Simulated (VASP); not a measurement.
# LiTaO3: excitons from the Bethe-Salpeter equation, part 4 of 4

Wanted: the lowest vertical excitons of LiTaO3 and its absorption. The cell has space group R3c. The start is a cell from a database of measured crystal structures.

VASP 6.6.1, plane waves and PAW; the level of theory is named at each step.

So far, lowest excitation (eV): step 5 (BSE, Tamm-Dancoff, BSE on G0W0 on LDA) 5.12; step 6 (without the electron-hole attraction) 5.62.

### Step 7. Independent quasiparticles

This step: BSE on G0W0 on LDA, independent quasiparticles; plane waves and PAW (Li_GW, Ta_sv_GW, O_GW) (VASP 6.6.1).

With LADDER and LHARTREE off the pairs don't interact at all, so the lowest line must equal the direct gap.

Contents of INCAR:

```
SYSTEM = LiTaO3
PREC = Accurate
ENCUT = 440
ISMEAR = 0
SIGMA = 0.01
LREAL = .FALSE.
GGA = CA
NBANDS = 240
LASPH = .TRUE.
ALGO = BSE
NBANDSO = 5
NBANDSV = 5
OMEGAMAX = 25
NEDOS = 1000
CSHIFT = 0.1
PRECFOCK = Fast
LWAVE = .FALSE.
LCHARG = .FALSE.
ENCUTGW = 100
ANTIRES = 0
LADDER = .FALSE.
LHARTREE = .FALSE.
```

Contents of POSCAR:

```
LiTaO3
1.0
    2.5770000000      1.4878316437      4.5943333333
   -2.5770000000      1.4878316437      4.5943333333
    0.0000000000     -2.9756632874      4.5943333333
Li Ta O
2 2 6
Direct
    0.2808000000      0.2808000000      0.2808000000
    0.7808000000      0.7808000000      0.7808000000
    0.0009000000      0.0009000000      0.0009000000
    0.5009000000      0.5009000000      0.5009000000
    0.1192700000      0.3637000000      0.7264300000
    0.7264300000      0.1192700000      0.3637000000
    0.3637000000      0.7264300000      0.1192700000
    0.2264300000      0.8637000000      0.6192700000
    0.8637000000      0.6192700000      0.2264300000
    0.6192700000      0.2264300000      0.8637000000
```

Contents of KPOINTS:

```
Automatic mesh
0
Gamma
6 6 6
0 0 0
```

The projector-augmented-wave data sets are Li_GW, Ta_sv_GW and O_GW (LDA family, release 64).

The run is started by

```console
> mpirun -np 8 vasp_std
```

Output:

```text
[banner, memory and clock lines left out]
 LDA part: xc-table for (Slater(with rela. corr.)+CA(PZ))
 , standard interpolation
 found WAVECAR, reading the header
 POSCAR, INCAR and KPOINTS ok, starting setup
 FFT: planning ... GRIDC
 FFT: planning ... GRID_SOFT
 FFT: planning ... GRID
 reading WAVECAR
 the WAVECAR file was read successfully
 initial charge from wavefunction
 available memory per node:     78.17 GB, setting MAXMEM to     80041

 Doing            0  frequencies on each core in blocks of            0
 parallelization over k-points
 Using distributed matrix
 Using distributed eigensolver
 allocating two-electron 4 orbital integral table    5    5    5    5
 BSE setting up matrix
 available memory per node:     77.87 GB, setting MAXMEM to     79734
 Calculate matrix elements of the BSE Hamiltonian:
 Workload is divided into blocks of two-electron 4 orbital integrals computed in
  parallel.
 Each block/integral has dimensions  of (   5,   5,   5,   5) orbitals
 Total number of blocks/integrals:                23436
 Number of spins:                                     1
 Number of kpoints:                                 216
 Spin channel:                                        1
  Number of blocks of unoccupied bands:               1
  Number of blocks of occupied bands:                 1
 Number of rows/columns of blocks:                  216

                                                        Time (sec)
               Integrals                 Ranks       Real         CPU
  [         1 -       1728/     23436]     8         0.75        0.00
  [      1729 -       3456/     23436]     8         1.46        0.00
  [      3457 -       5184/     23436]     8         2.12        0.00
  [      5185 -       6912/     23436]     8         2.82        0.00
  [      6913 -       8640/     23436]     8         3.48        0.00
  [      8641 -      10368/     23436]     8         4.23        0.00
  [     10369 -      12096/     23436]     8         4.87        0.00
  [     12097 -      13824/     23436]     8         5.45        0.00
  [     13825 -      15552/     23436]     8         6.13        0.00
  [     15553 -      17280/     23436]     8         6.82        0.00
  [     17281 -      19008/     23436]     8         7.48        0.00
  [     19009 -      20736/     23436]     8         8.12        0.00
  [     20737 -      22464/     23436]     8         8.80        0.00
  [     22465 -      23328/     23436]     8         9.08        0.00
  [     23329 -      23436/     23436]     8         9.18        0.00

[... 7 parts as in an earlier step ...]
```

The job ended after 39 s (8 MPI ranks of AMD EPYC 7R43, shared host; peak memory 4.9 GiB).

Parts of OUTCAR (step 7):

```text
   NELECT =      64.0000    total number of electrons

 E-fermi :   5.3301

[... 9 parts as in an earlier step ...]

[... 1 further part left out ...]
```

The imaginary dielectric function has structure finer than the step of the table below, so its rows give means over 0.5 eV, whole bins alone (the curve runs from 0 to 25 eV). Peaks (eV: height): xx 6.81: 6.82; zz 6.76: 6.89, 7.93: 4.08.

From 5 filled and 5 empty bands alone, without any pair above OMEGAMAX = 25 eV, so strength is missing wherever others contribute; lines are broadened by CSHIFT, which also makes the tail under the first line. Imaginary dielectric function against photon energy; means over each step:

| photon energy (eV) | xx | zz |
| --- | --- | --- |
| 0.5 | 0.00238 | 0.00226 |
| 1.0 | 0.00493 | 0.00468 |
| 1.5 | 0.00780 | 0.00744 |
| 2.0 | 0.0113 | 0.0108 |
| 2.5 | 0.0158 | 0.0150 |
| 3.0 | 0.0219 | 0.0209 |
| 3.5 | 0.0308 | 0.0294 |
| 4.0 | 0.0451 | 0.0432 |
| 4.5 | 0.0711 | 0.0682 |
| 5.0 | 0.130 | 0.124 |
| 5.5 | 0.402 | 0.332 |
| 6.0 | 2.60 | 2.70 |
| 6.5 | 5.59 | 6.00 |
| 7.0 | 5.69 | 4.85 |
| 7.5 | 4.51 | 3.44 |
| 8.0 | 3.48 | 3.55 |
| 8.5 | 1.50 | 1.33 |
| 9.0 | 0.364 | 0.299 |
| 9.5 | 0.106 | 0.0943 |
| 10.0 | 0.0595 | 0.0539 |
| 10.5 | 0.0395 | 0.0361 |
| 11.0 | 0.0284 | 0.0260 |
| 11.5 | 0.0215 | 0.0197 |
| 12.0 | 0.0168 | 0.0154 |
| 12.5 | 0.0135 | 0.0124 |
| 13.0 | 0.0111 | 0.0102 |
| 13.5 | 0.00924 | 0.00849 |
| 14.0 | 0.00782 | 0.00719 |
| 14.5 | 0.00667 | 0.00614 |
| 15.0 | 0.00574 | 0.00533 |
| 15.5 | 0.00502 | 0.00464 |
| 16.0 | 0.00440 | 0.00406 |
| 16.5 | 0.00388 | 0.00358 |
| 17.0 | 0.00345 | 0.00319 |
| 17.5 | 0.00308 | 0.00287 |
| 18.0 | 0.00279 | 0.00255 |
| 18.5 | 0.00251 | 0.00231 |
| 19.0 | 0.00226 | 0.00210 |
| 19.5 | 0.00206 | 0.00190 |
| 20.0 | 0.00188 | 0.00174 |
| 20.5 | 0.00172 | 0.00158 |
| 21.0 | 0.00158 | 0.00145 |
| 21.5 | 0.00145 | 0.00135 |
| 22.0 | 0.00134 | 0.00124 |
| 22.5 | 0.00124 | 0.00115 |
| 23.0 | 0.00115 | 0.00106 |
| 23.5 | 0.00108 | 1.0e-3 |
| 24.0 | 1.0e-3 | 9.0e-4 |
| 24.5 | 9.1e-4 | 8.6e-4 |

The lowest excitation lies at 5.622 eV, +502 meV against the Tamm-Dancoff singlet. No second mesh in this session tests these energies, peaks and heights.

### Step 8. Summary

This step: BSE on G0W0 on LDA; plane waves and PAW (VASP 6.6.1).

Derived from the runs above.

Cost is wall time times ranks on a shared host, for this step alone, without the steps before it. Excitations by level:

| level | first excitation (eV) | cost (core minutes) |
| --- | --- | --- |
| BSE, Tamm-Dancoff | 5.12 | 14.27 |
| without the electron-hole attraction | 5.622 | 14.93 |
| independent quasiparticles | 5.622 | 5.2 |

### Step 9. Outcome

```
BSE, Tamm-Dancoff                    : lowest vertical excitation 5.120 eV; direct gap 5.622 eV
without the electron-hole attraction : lowest vertical excitation 5.622 eV; direct gap 5.622 eV
independent quasiparticles           : lowest vertical excitation 5.622 eV; direct gap 5.622 eV
```

What this shows: The Bethe-Salpeter equation puts the lowest vertical singlet excitation at 5.120 eV, 0.50 eV below the direct gap of 5.622 eV; the states within 10 meV of it carry 1 % of the strength of the strongest such group among the lowest 40 states. The attraction moves the centre of weight of eps2 xx over the computed range by -1.01 eV against the run without the attraction. The spectra were run on one mesh, so the distance from the gap isn't shown to be converged; coarse meshes tend to overstate it. Bands, response cutoff and mesh of the GW step weren't tested in this session. Only vertical pairs enter; the least gap on the mesh is indirect, 5.598 eV, and its phonon-assisted absorption is absent. Only the bands set by NBANDSO and NBANDSV form pairs, and any pair above OMEGAMAX = 25 eV is dropped, so the spectrum is that of this window; the window can cut degenerate bands, and the ratio of directions in the curves is that of the window, not of the crystal. Spin-orbit coupling is left out; with Ta in the cell it can split or shift band edges, by an amount that depends on which atoms form them and isn't tested here. The given cell is kept, although it stands at -9.0 GPa at LDA and ENCUT = 440 eV, which holds the mismatch of the given cell with this functional and any basis-set error. The atoms weren't relaxed and carry forces of up to 0.24 eV/Å at LDA in the first static run, so the numbers belong to the given coordinates, and a relaxation would change them. Not tabulated here, as repeats of values shown or as unfit to read for their mesh, reference level or band range: eps2 curves (empty bands); eps1 curves and static values (BSE, empty bands, independent quasiparticles, without the electron-hole attraction); line lists of runs without attraction (independent quasiparticles, without the electron-hole attraction).

### Rerun on a finer frequency grid

The run discussed here is from an earlier part, so its input isn't shown above.

One setting of the G0W0 run needs a second look, although the log doesn't warn of it: the frequency grid. With NOMEGA = 48 and the range left to VASP, the grid reaches 400 eV, and near 10 eV its points lie 1.47 eV apart. Unless CSHIFT is set, fewer frequencies also mean a wider broadening of the response, and a wide broadening shifts the quasiparticle levels.

The rerun takes more frequencies, sets the end of the grid's dense part (OMEGAMAX), and fixes CSHIFT so that grid and broadening can be tested one at a time. After a fresh ground state and empty bands, the GW step runs with these changes:

```diff
-NOMEGA = 48
+NOMEGA = 384
+MAXMEM = 1400
+OMEGAMAX = 30
+CSHIFT = 0.2
```

MAXMEM only caps each rank's memory. One finer run alone wouldn't show convergence, so it is part of a series:

| run | NOMEGA | OMEGAMAX (eV) | CSHIFT (eV) | spacing near 10 eV (eV) | gap (eV) | wall time |
| --- | --- | --- | --- | --- | --- | --- |
| first run | 48 | default | default | 1.47 | 5.598 | 85 min |
| the same again | 48 | default | default | 1.47 | 5.598 | 29 min |
| test | 192 | 30 | 0.4 | 0.31 | 5.434 | 30 min |
| test | 192 | 30 | 0.2 | 0.31 | 5.426 | 29 min |
| rerun | 384 | 30 | 0.2 | 0.15 | 5.420 | 32 min |

Doubling the grid from 192 to 384 points moves the gap by 6 meV. Halving the broadening from 0.4 to 0.2 eV moves it by 8 meV. So the frequency integration is now good to about 0.02 eV. The first run was on 8 MPI ranks of AMD EPYC 7R43 (Zen 3), shared host. The new runs used another build of VASP 6.6.1, on 30 MPI ranks of AMD EPYC (Zen 3) in a virtual machine, shared host.

The Bethe-Salpeter steps read the quasiparticle levels and the screening, so they were run again on the new ones:

| step | lowest excitation, first (eV) | rerun (eV) | below the direct gap, first (eV) | below it, rerun (eV) | wall time |
| --- | --- | --- | --- | --- | --- |
| BSE, Tamm-Dancoff | 5.120 | 4.957 | 0.502 | 0.487 | 1.8 min → 37 s |
| without the electron-hole attraction | 5.622 | 5.445 | 0.000 | 0.000 | 1.9 min → 24 s |
| independent quasiparticles | 5.622 | 5.445 | 0.000 | 0.000 | 39 s → 17 s |

The quasiparticle gap on this mesh is 5.42 eV, not 5.60 eV: the first grid put it 0.18 eV (3 %) too high. The smallest direct gap goes from 5.62 to 5.44 eV. Anything else that rests on VASP's first quasiparticle levels still carries the first grid's error. Convergence in the bands, the response cutoff and the k mesh is a separate matter, which this test doesn't settle.

[Lines on the potential files, build, host, timing and source positions are cut from VASP's logs without a mark.]

[Logs are printed without paths, hosts, clocks, repeated set-up lines and the standing remarks that a program may print on its own settings, such as how far it seeks lower states.]

[Hosts, paths, dates, database ids (printed as entryN), source tags and the programs' standing remarks are cut or masked in the printed files.]

[Pressures printed for these runs are not shown converged in the cutoff: they can be off by several GPa and have the wrong sign.]

[In band tables of VASP the shares of atoms and orbitals are scaled to a sum of 1 inside the atoms' spheres.]
